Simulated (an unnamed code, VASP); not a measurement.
# Cross-check of TiTe2 between VASP and the unnamed code, part 2 of 2

Aim: how closely do two programs agree when they are given the same cell, functional and k mesh? The cell is taken from a series of runs on this material, whose earlier steps may have relaxed, scaled, displaced or heated it; both programs get it as it stands.

VASP 6.6.1 and the unnamed code.

So far: Starting point; VASP: zone-centre phonons, PBE, pair 1.

## Step 3: unnamed code: zone-centre phonons, PBE, pair 1

Level of this step: the unnamed code beside VASP: Kohn-Sham DFT, plane waves, PBE (unnamed code).

The unnamed code runs on its PAW soft_1 files.

The same cell, functional, mesh and smearing now go to the unnamed code, which takes its cutoff from its data sets.

input.yaml reads:

```yaml
crystal:
  lattice:
    - [3.7539879042, 0.0, 0.0]
    - [-1.8769939521, 3.1535174239, 0.0]
    - [0.0, 0.0, 30.424]
  atoms:
    - { symbol: Ti, position: [0.0, 0.0, 0.328687878] }
    - { symbol: Te, position: [0.3359362933, 0.6718725866, 0.3867835021] }
    - { symbol: Te, position: [0.6640637067, 0.3281274134, 0.2705922539] }
  periodic: [true, true, false]
kpoints:
  mp_grid: { grid: [12, 12, 1] }
hamiltonian:
  xc: pbe
  pseudopotentials: { kind: paw, paw: { folder: soft_1 } }
scf:
  occupations: { method: methfessel_paxton, width: 0.2 }
output:
  eigenvalues: true
phonons:
  method: dfpt
```

Launch:

```sh
$ dft run input.yaml --threads 8 --pin off --max-ram 16384MiB --backend cpu --events-out ev --progress --plain --runs-dir out
```

Numbers of over 12 decimals in the logs are rounded to 6 here.

The log of the run:

```text
Warning: crystal.symmetry: narrowed to the stabiliser of the run's FFT grids — unitary ops 4 → 2. A phonons.method: dfpt run fills in the rows of the dynamical matrix that it does not solve by its symmetry operations, which is exact only for operations that map its FFT grids onto themselves: filled in by any other, the frequencies could depend on the order in which like atoms are typed, or, by more than the grids' own error, on where the crystal sits among the grids' points. Excluded: 2 operations. The run can therefore solve more perturbations, solve them on more k-points, or both, and cost more. [rest of the remark cut]
Engine: dft, x86_64-unknown-linux-gnu
Pseudopotentials: kind: paw
Pseudopotential: Ti, paw, valence charge 12, recommended cutoff 420 eV (normal), soft_1/Ti.paw
Pseudopotential: Te, paw, valence charge 16, recommended cutoff 420 eV (normal), soft_1/Te.paw
Functional definition: PBE
  parameter kappa = 0.804
  parameter beta = 0.066725
  exchange = pbe_x(kappa = kappa, mu = beta*pi^2/3)
  correlation = pbe_c(beta = beta)
Crystal: 3 atoms, lattice volume = 360.167 Å³
Basis set: ecut = 420 eV, 7041 PW (Γ), exchange–correlation on 54×54×432 points (8 copies of the dense FFT grid, shifted against one another)
Bands: 27, of which v1, the nominal top of the filled ones, is band 22 counted from 1 (21 counted from 0)
Symmetry: 4 space group operations
k-points: 43 of 144 (irreducible under 2 space group operations, time reversal used)
Non-local potential: Ti, projectors of the file, l = 0: 3, l = 1: 2, l = 2: 3, l = 3: 1
Non-local potential: Te, projectors of the file, l = 0: 2, l = 1: 2, l = 2: 2, l = 3: 1
PAW form: soft (Blöchl's): semilocal exchange-correlation on the pseudo side does not see the compensation charge
PAW one-centre angular grid: Ti, 590 points (default); XC on 64 Gauss nodes
PAW one-centre angular grid: Te, 590 points (default); XC on 64 Gauss nodes
Initial density: superposition of atomic densities (neutral atoms: chi_scale 0, normalization atom)
Initial wavefunctions: pseudopotential atomic-orbital guess
Functional: x = pbe(κ = 0.804, μ = 0.219515), c = pbe(β = 0.066725)
SCF iter   1: F=—  HF=-16462.178232 eV  |F-HF|=—  |Δ(HF+E_count)|=         —  Δρ=1.31e-2  dr2=1.78e0  ethr=3.10e-3  ⟨swp⟩=13.5  Hψ=8013  notcnv=0
preconditioner: auto → LDOS  [metal: Δε(μ)=0.104 eV  Ē_g=6.275 eV  σ=0.200 eV  W_gap=0.39  n_scr=18 (ndim 8)  ℏωp=7.8 eV  f_vac=0.741  D(μ)=1.14/eV (n_scr^D=6)  β→1.0]
SCF iter   2: F=—  HF=-16462.803583 eV  |F-HF|=—  |Δ(HF+E_count)|=   6.25e-1  S|Δr|=    0.00e0  Δρ=1.69e-2  dr2=6.99e0  ethr=3.10e-3  ⟨swp⟩=5.0  Hψ=3228  notcnv=0  defer=1  recentre
SCF iter   3: F=—  HF=-16461.867703 eV  |F-HF|=—  |Δ(HF+E_count)|=   9.36e-1  S|Δr|=    0.00e0  Δρ=5.02e-3  dr2=2.65e-1  ethr=3.10e-3  ⟨swp⟩=5.1  Hψ=3551  notcnv=0  defer=1
SCF iter   4: F=—  HF=-16461.837657 eV  |F-HF|=—  |Δ(HF+E_count)|=   3.00e-2  S|Δr|=    0.00e0  Δρ=1.75e-3  dr2=1.65e-2  ethr=6.02e-4  ⟨swp⟩=2.7  Hψ=1921  notcnv=0  defer=1
SCF iter   5: F=—  HF=-16461.834801 eV  |F-HF|=—  |Δ(HF+E_count)|=   2.86e-3  S|Δr|=    0.00e0  Δρ=2.85e-4  dr2=5.11e-4  ethr=3.76e-5  ⟨swp⟩=3.3  Hψ=2091  notcnv=0  defer=1
SCF iter   6: F=—  HF=-16461.834902 eV  |F-HF|=—  |Δ(HF+E_count)|=   1.01e-4  S|Δr|=    0.00e0  Δρ=5.73e-5  dr2=5.33e-6  ethr=1.16e-6  ⟨swp⟩=3.1  Hψ=2406  notcnv=0  defer=1
SCF iter   7: F=—  HF=-16461.834923 eV  |F-HF|=—  |Δ(HF+E_count)|=   2.13e-5  S|Δr|=    0.00e0  Δρ=1.88e-5  dr2=1.51e-6  ethr=1.21e-8  ⟨swp⟩=3.7  Hψ=2889  notcnv=0  defer=1
SCF iter   8: F=—  HF=-16461.834992 eV  |F-HF|=—  |Δ(HF+E_count)|=   6.91e-5  S|Δr|=    0.00e0  Δρ=3.54e-6  dr2=6.20e-8  ethr=3.42e-9  ⟨swp⟩=3.3  Hψ=2464  notcnv=0  defer=1
SCF iter   9: F=—  HF=-16461.834992 eV  |F-HF|=—  |Δ(HF+E_count)|=   1.06e-7  S|Δr|=    0.00e0  Δρ=1.00e-6  dr2=3.96e-9  ethr=1.41e-10  ⟨swp⟩=3.1  Hψ=2436  notcnv=0  defer=1
SCF iter  10: F=—  HF=-16461.834992 eV  |F-HF|=—  |Δ(HF+E_count)|=   1.93e-9  S|Δr|=    0.00e0  Δρ=2.40e-7  dr2=1.73e-10  ethr=9.00e-12  ⟨swp⟩=3.1  Hψ=2470  notcnv=0  defer=1
SCF iter  11: F=—  HF=-16461.834992 eV  |F-HF|=—  |Δ(HF+E_count)|=   1.81e-9  S|Δr|=    0.00e0  Δρ=6.68e-8  dr2=1.42e-11  ethr=1.00e-12  ⟨swp⟩=3.4  Hψ=2598  notcnv=0  defer=1
SCF iter  12: F=-16461.834992 eV  HF=-16461.834992 eV  |F-HF|=4.00e-11  |Δ(HF+E_count)|=  8.84e-10  S|Δr|=    0.00e0  Δρ=1.40e-8  dr2=4.19e-13  ethr=1.00e-12  ⟨swp⟩=14.3  Hψ=8236  notcnv=0
SCF 1 converged in 12 iterations: F = -16461.834992 eV  dr2 = 4.19e-13
  greatest PAW one-centre occupation: 0.999 electrons in one spin orbital (limit 2), on the Ti atom at site 0 (counted from 0), in its partial waves of l = 0
DFPT response loops at Γ: preconditioner auto → none (partly filled bands, converged f_vac=0.748); β = 0.50; Broyden in place of MSR1
SCF converged after 12 iterations
Stability not checked: this state was not tested for a lower state beside it, because cold or Methfessel-Paxton smearing, or corrected tetrahedra, fill the levels in a way that the test cannot read (fill_not_monotonic; see scf.lower_state_search)
Free energy (F): -16461.834992 eV
Harris-Foulkes:  -16461.834992 eV  (|F-HF|=4.00e-11)
Internal energy: -16461.839485 eV  (E = F + TS)
E sigma→0 (E₀):  -16461.836116 eV
Entropy (-TS):   0.004493 eV (1.498 meV/atom)
Fermi energy:    -4.763085 eV
--- Per-component energies (eV) ---
  E_band       = -1326.629826
  E_kinetic    = 624.084288
  E_local      = -89540.923493  (includes V_loc(G=0)·N_el)
  E_nonlocal   = 193.366173
  E_hartree    = 44356.484298
  E_xc         = -360.595568
  E_vxc        = -348.674746  (∫ρ·V_xc dr)
  E_paw        = -10385.698023  (= ΣΔE_a)
  E_vpaw       = -967.450751  (= ΣTr[D̂ρ^β])
  E_aug_tail   = 0.000103  (compensation charges beyond the density's cutoff)
  E_ewald      = 38651.442737
  E_smearing   = 0.004493  (= −TS)
  E_closure    = 0.000000  (closes the sum)
  Σ components = -16461.834992   (vs F -16461.834992, Δ=0.00e0)
--- Band table (eV; the first three rows and the last of 43) ---
  k-point 0: bands = [... 18 lower, -6.2163, -6.0322, -4.3495, -4.3400, -4.2357, -3.5891, -3.3473, -1.3747, ... 1 higher]
  k-point 1: bands = [... 18 lower, -6.2095, -5.8609, -4.6806, -4.5955, -4.3024, -3.4908, -3.4340, -1.7371, ... 1 higher]
  k-point 2: bands = [... 18 lower, -6.2128, -5.8882, -5.6575, -5.0001, -4.3823, -3.5257, -3.2918, -2.3732, ... 1 higher]
  k-point 42: bands = [... 18 lower, -7.5008, -7.1635, -7.0780, -6.4629, -3.8011, -3.6529, -3.3489, -2.7600, ... 1 higher]
--- Phonons (Γ-DFPT): 9 representative perturbations + reference, on 43 of 144 k-points (Σ response iterations 41) ---
  ASR residual: 3.651e-5 → 0.000e0 eV/Å²; symmetrization residual: 1.669e-5 eV/Å²
  The last average, over the group as it would stand without the narrowing to the FFT grids, took up to 4.661e-6 eV/Å² of the zone centre's force constants
  ASR residual per site (eV/Å²): 2.29e-5 3.65e-5 3.17e-5
  Γ frequencies (cm⁻¹): 0.00 0.00 0.00 91.67 91.92 135.99 161.91 170.70 270.54
  non-analytic LO–TO correction: not included (Born effective charges unavailable; polar crystals: no LO–TO splitting at Γ)
```

Wall time 25 s (8 threads of AMD EPYC 9B45 (Zen 5), shared host); peak memory 2 GiB.

The column dr2 measures how far the density is from self-consistency, as an energy; F and HF (Harris–Foulkes) agree once it is small.

## Step 4: Comparison

Known differences besides the potentials themselves: the unnamed code cuts the interaction across the vacuum, VASP repeats the sheet with a dipole correction (LDIPOL); the data sets hold 44 valence electrons in the unnamed code (on its PAW soft_1 files) and 24 in VASP; the cutoff is 420 eV in the unnamed code and 500 eV in VASP. Total energies have different zeros and are not compared.

Both answers:

```tsv
quantity	unnamed code	VASP	difference
frequency 9 of the sorted lists (cm⁻¹)	270.5	400.9	-130.3
```

That frequency is where the two lists differ most. Here are all the zone-centre modes by rising frequency (cm⁻¹; imaginary ones negative). Three are rigid translations and should lie at zero:

```tsv
program	modes
unnamed code	0.0, 0.0, 0.0, 91.7, 91.9, 136.0, 161.9, 170.7, 270.5
VASP	-102.4, -0.2, -0.2, 91.9, 91.9, 136.0, 163.4, 171.8, 400.9
```

Not compared: the zone-centre modes one by one (VASP has an acoustic mode far from zero). Where the cell holds vacuum, a pressure given here is an average over it and none of the material.

## Step 5: unnamed code: zone-centre phonons, PBE, pair 2

Second derivatives magnify differences that forces hide, and they need a tight electronic threshold.

The cell is taken from a series of runs on this material, whose earlier steps may have relaxed, scaled, displaced or heated it; both programs get it as it stands.

input.yaml, the sections that differ from step 3:

```yaml
crystal:
  lattice:
    - [3.7164480252, 0.0, 0.0]
    - [-1.8582240126, 3.2185384017, 0.0]
    - [0.0, 0.0, 30.424]
  atoms:
    - { symbol: Ti, position: [0.0, 0.0, 0.328687878] }
    - { symbol: Te, position: [0.3333333333, 0.6666666667, 0.3864923681] }
    - { symbol: Te, position: [0.6666666667, 0.3333333333, 0.2708833879] }
  periodic: [true, true, false]
# kpoints, hamiltonian, scf, output, phonons: as in step 3
```

The log of the run:

```text
[...]
Crystal: 3 atoms, lattice volume = 363.918 Å³
Basis set: ecut = 420 eV, 7145 PW (Γ), exchange–correlation on 50×50×432 points (8 copies of the dense FFT grid, shifted against one another)
Bands: 27, of which v1, the nominal top of the filled ones, is band 22 counted from 1 (21 counted from 0)
Symmetry: 12 space group operations
[...]
k-point 2: bands = [... 18 lower, -6.1705, -5.9889, -5.7291, -4.9197, -4.4476, -3.5480, -3.2769, -2.4584, ... 1 higher]
  k-point 42: bands = [... 18 lower, -7.4690, -7.1164, -7.0837, -6.4739, -3.8773, -3.6970, -3.3287, -2.8173, ... 1 higher]
[...]
ASR residual: 1.457e-4 → 0.000e0 eV/Å²; symmetrization residual: 6.813e-5 eV/Å²
[...]
ASR residual per site (eV/Å²): 1.46e-4 8.37e-5 6.52e-5
  Γ frequencies (cm⁻¹): 0.00 0.00 0.00 92.01 92.01 135.25 163.82 163.82 267.69
[...]
[key lines of the parts left out:]
SCF converged after 12 iterations
Free energy (F): -16461.846453 eV
Fermi energy:    -4.793459 eV
```

Elapsed: 19 s, on 8 threads of AMD EPYC 9B45 (Zen 5), shared host; peak memory 2 GiB.

## Step 6: VASP: zone-centre phonons, PBE, pair 2

The same cell, functional, mesh and smearing now go to VASP, with its own data sets.

INCAR reads:

```
SYSTEM = TiTe2
PREC = Accurate
ENCUT = 500
EDIFF = 1E-08
NELM = 120
ISMEAR = 1
SIGMA = 0.2
LREAL = .FALSE.
ALGO = Normal
GGA = PE
NBANDS = 18
LASPH = .TRUE.
LORBIT = 11
LWAVE = .FALSE.
LCHARG = .FALSE.
ISIF = 2
LDIPOL = .TRUE.
IDIPOL = 3
DIPOL = 0.5 0.5 0.329
LVHAR = .TRUE.
IBRION = 8
GGA_COMPAT = .FALSE.
NELMDL = -8
KPAR = 2
```

POSCAR reads:

```
TiTe2
1.0
    3.7164480252      0.0000000000      0.0000000000
   -1.8582240126      3.2185384017      0.0000000000
    0.0000000000      0.0000000000     30.4240000000
Ti Te
1 2
Direct
    0.0000000000      0.0000000000      0.3286878780
    0.3333333333      0.6666666667      0.3864923681
    0.6666666667      0.3333333333      0.2708833879
```

KPOINTS reads:

```
Automatic mesh
0
Gamma
12 12 1
0 0 0
```

The projector-augmented-wave data sets are Ti_sv and Te (PBE family, release 64).

Launch:

```sh
$ mpirun -np 2 vasp_std
```

The log of the run:

```text
[... set-up lines as in an earlier step ...]
 entering main loop
       N       E                     dE             d eps       ncg     rms          rms(c)
DAV:   1     0.146521837629E+03    0.14652E+03   -0.99898E+03   852   0.941E+02
DAV:   2     0.708767105766E+00   -0.14581E+03   -0.14305E+03   902   0.220E+02
DAV:   3    -0.173630739451E+02   -0.18072E+02   -0.17936E+02  1260   0.701E+01
DAV:   4    -0.183509793994E+02   -0.98791E+00   -0.98352E+00   930   0.163E+01
[...]
DAV:  30    -0.161828440953E+02   -0.92366E-07   -0.38618E-10   586   0.163E-04    0.136E-04
DAV:  31    -0.161828441074E+02   -0.12127E-07    0.58508E-10   472   0.768E-05    0.379E-05
DAV:  32    -0.161828441139E+02   -0.64897E-08    0.64462E-10   432   0.497E-05
   1 F= -.16182844E+02 E0= -.16184185E+02  d E =0.402368E-02
 Linear response reoptimize wavefunctions to high precision
DAV:   1    -0.161828441180E+02   -0.40891E-08    0.64834E-10   564   0.361E-05
DAV:   2    -0.161828441180E+02    0.14552E-10    0.68118E-10   432   0.140E-05
 Linear response DOF=           4
 Linear response progress:
[...]
RMM:  13    -0.409000491264E-01   -0.62488E-08   -0.16979E-07  7202   0.182E-04    0.980E-06
RMM:  14    -0.409000609009E-01   -0.11774E-07    0.59807E-08  7029   0.125E-04    0.320E-06
RMM:  15    -0.409000568858E-01    0.40150E-08   -0.98043E-08  7201   0.907E-05    0.136E-06
 first order change of Fermi-energy   0.30437E-03
 force on displaced ion       2 direction 1 :  -2.991  -0.001   0.000
 Linear response progress:
  Degree of freedom:   4/  4
       N       E                     dE             d eps       ncg     rms          rms(c)
RMM:   1    -0.109196632419E+00   -0.10920E+00   -0.68606E-02  1436   0.226E+00
RMM:   2    -0.813177629484E-01    0.27879E-01   -0.25601E-02  1430   0.566E-01    0.280E-01
RMM:   3    -0.763961974856E-01    0.49216E-02   -0.17519E-02  1407   0.477E-01    0.170E-01
RMM:   4    -0.747626823517E-01    0.16335E-02   -0.20928E-03  1326   0.284E-01    0.833E-02
[...]
RMM:  28    -0.750980133169E-01   -0.69277E-08   -0.14790E-07  1126   0.256E-05    0.499E-07
RMM:  29    -0.750980200442E-01   -0.67274E-08   -0.10631E-07  1080   0.255E-05    0.254E-07
RMM:  30    -0.750980225827E-01   -0.25385E-08   -0.82190E-08  1128   0.255E-05    0.306E-07
 first order change of Fermi-energy   0.41526E+00
 force on displaced ion       2 direction 3 :  -0.000   0.000  -2.834
 Linear response finished
```

OUTCAR, selected parts (step 6):

```text
  Total        0.4264023      0.4264023      0.0198993      0.0000000      0.0000000      0.0000000
  in kB        1.8772714      1.8772714      0.0876084      0.0000000      0.0000000      0.0000000
  external PRESSURE =       1.2807171 kB  Pullay stress =       0.0000000 kB

 POSITION                                       TOTAL-FORCE (eV/Angst)
 -----------------------------------------------------------------------------------
      0.00000      0.00000     10.00000        -0.000000      0.000000      0.000000
     -0.00000      2.14569     11.75864         0.000000      0.000000      0.009005
      1.85822      1.07285      8.24136        -0.000000     -0.000000     -0.009005
 -----------------------------------------------------------------------------------
    total drift:                               -0.000000     -0.000000     -0.000018

[... 2 further parts left out ...]
```

## Step 7: Side by side

What differs besides the data sets and the points named for the pairs above, as far as they apply: the data sets hold 44 valence electrons in the unnamed code (on its PAW soft_1 files) and 24 in VASP. Total energies have different zeros and are not compared.

Both answers:

```tsv
quantity	unnamed code	VASP	difference
frequency 9 of the sorted lists (cm⁻¹)	267.7	398.0	-130.3
```

That frequency is where the two lists differ most. Here are all the zone-centre modes by rising frequency (cm⁻¹; imaginary ones negative). Three are rigid translations and should lie at zero:

```tsv
program	modes
unnamed code	0.0, 0.0, 0.0, 92.0, 92.0, 135.2, 163.8, 163.8, 267.7
VASP	-101.9, -0.4, -0.4, 92.1, 92.1, 135.2, 165.0, 165.0, 398.0
```

Not compared: the zone-centre modes one by one (VASP has an acoustic mode far from zero). Where the cell holds vacuum, a pressure given here is an average over it and none of the material.

## Step 8: What came out

```json
{
  "difference in frequency 9 of the sorted lists (zone-centre phonons, PBE, pair 1)": "-130 cm⁻¹",
  "difference in frequency 9 of the sorted lists (zone-centre phonons, PBE, pair 2)": "-130 cm⁻¹"
}
```

The difference in frequency 9 of the sorted lists is -130 cm⁻¹ (zone-centre phonons, PBE, pair 1). The data sets hold unlike numbers of valence electrons (44 in the unnamed code and 24 in VASP), so part of the differences may come from the potentials. What causes the difference of the zone-centre phonons, PBE, pair 1 pair stays open here. What causes the difference of the zone-centre phonons, PBE, pair 2 pair stays open here. How closely two codes agree says nothing of how well the functional describes the real material.

## Going back: the dipole correction in a response run

The input of VASP's phonon run in step 6 combines linear response (IBRION = 8) with the dipole correction (LDIPOL). VASP doesn't warn of that, but in this version the combination can spoil the modes that move atoms along the normal. The modes show it: a free slab can be moved in any direction at no cost, so three of them must be zero, yet only two lie within 10 cm⁻¹ of zero.

The rerun leaves the dipole correction out. Changes to INCAR:

```diff
-LDIPOL = .TRUE.
-IDIPOL = 3
-DIPOL = 0.5 0.5 0.329
-LVHAR = .TRUE.
-KPAR = 2
+KPAR = 8
```

KPAR shares the k points among the ranks. The runs side by side:

| run | LDIPOL |
| --- | --- |
| first run | on |
| rerun | off |
| finite displacements | on |

The modes in cm⁻¹, with imaginary ones negative and each column sorted, so that a row need not be the same vibration throughout:

| no. | first run | rerun | finite displacements | unnamed code, unchanged |
| --- | --- | --- | --- | --- |
| 1 | -101.9 | -0.2 | 0.0 | 0.0 |
| 2 | -0.4 | -0.2 | 0.0 | 0.0 |
| 3 | -0.4 | -0.1 | 0.0 | 0.0 |
| 4 | 92.1 | 92.1 | 92.1 | 92.0 |
| 5 | 92.1 | 92.1 | 92.1 | 92.0 |
| 6 | 135.2 | 135.2 | 135.2 | 135.2 |
| 7 | 165.0 | 164.8 | 164.4 | 163.8 |
| 8 | 165.0 | 164.8 | 164.4 | 163.8 |
| 9 | 398.0 | 267.9 | 267.8 | 267.7 |

Finite displacements (IBRION = 6) are an independent check, and do work with the dipole correction. Row by row, the rerun and that check differ by at most 0.4 cm⁻¹. The first run was on 2 MPI ranks of Intel Xeon Platinum 8488C (Sapphire Rapids), shared host. The new runs used another build of VASP 6.6.1, on 8 MPI ranks of AMD EPYC (Zen 3) in a virtual machine, shared host.

Other runs of this study shared this setting, and were rerun too (modes are numbered from the lowest):

| run | quantity | first | rerun |
| --- | --- | --- | --- |
| PBE phonon run, first cell vector 3.754 Å | mode 1 (cm⁻¹) | -102.4 | -0.3 |
|  | mode 9 (cm⁻¹) | 400.9 | 270.9 |

Row by row, the first run and the rerun differ most at no. 1 (-101.9 against -0.2 cm⁻¹) and no. 9 (398.0 against 267.9 cm⁻¹). Row by row, the rerun and the unnamed code differ by at most 1.0 cm⁻¹. The new values replace the first ones. The other numbers above are still those of the first settings.

[Lines on the potential files, build, host, timing and source positions are cut from VASP's logs without a mark.]

[Logs are printed without paths, hosts, clocks, repeated set-up lines and the standing remarks that a program may print on its own settings, such as how far it seeks lower states.]

[Hosts, paths, dates, database ids (printed as entryN), source tags and the programs' standing remarks are cut or masked in the printed files.]

[VASP runs that did not converge can be left out without a line of their own.]
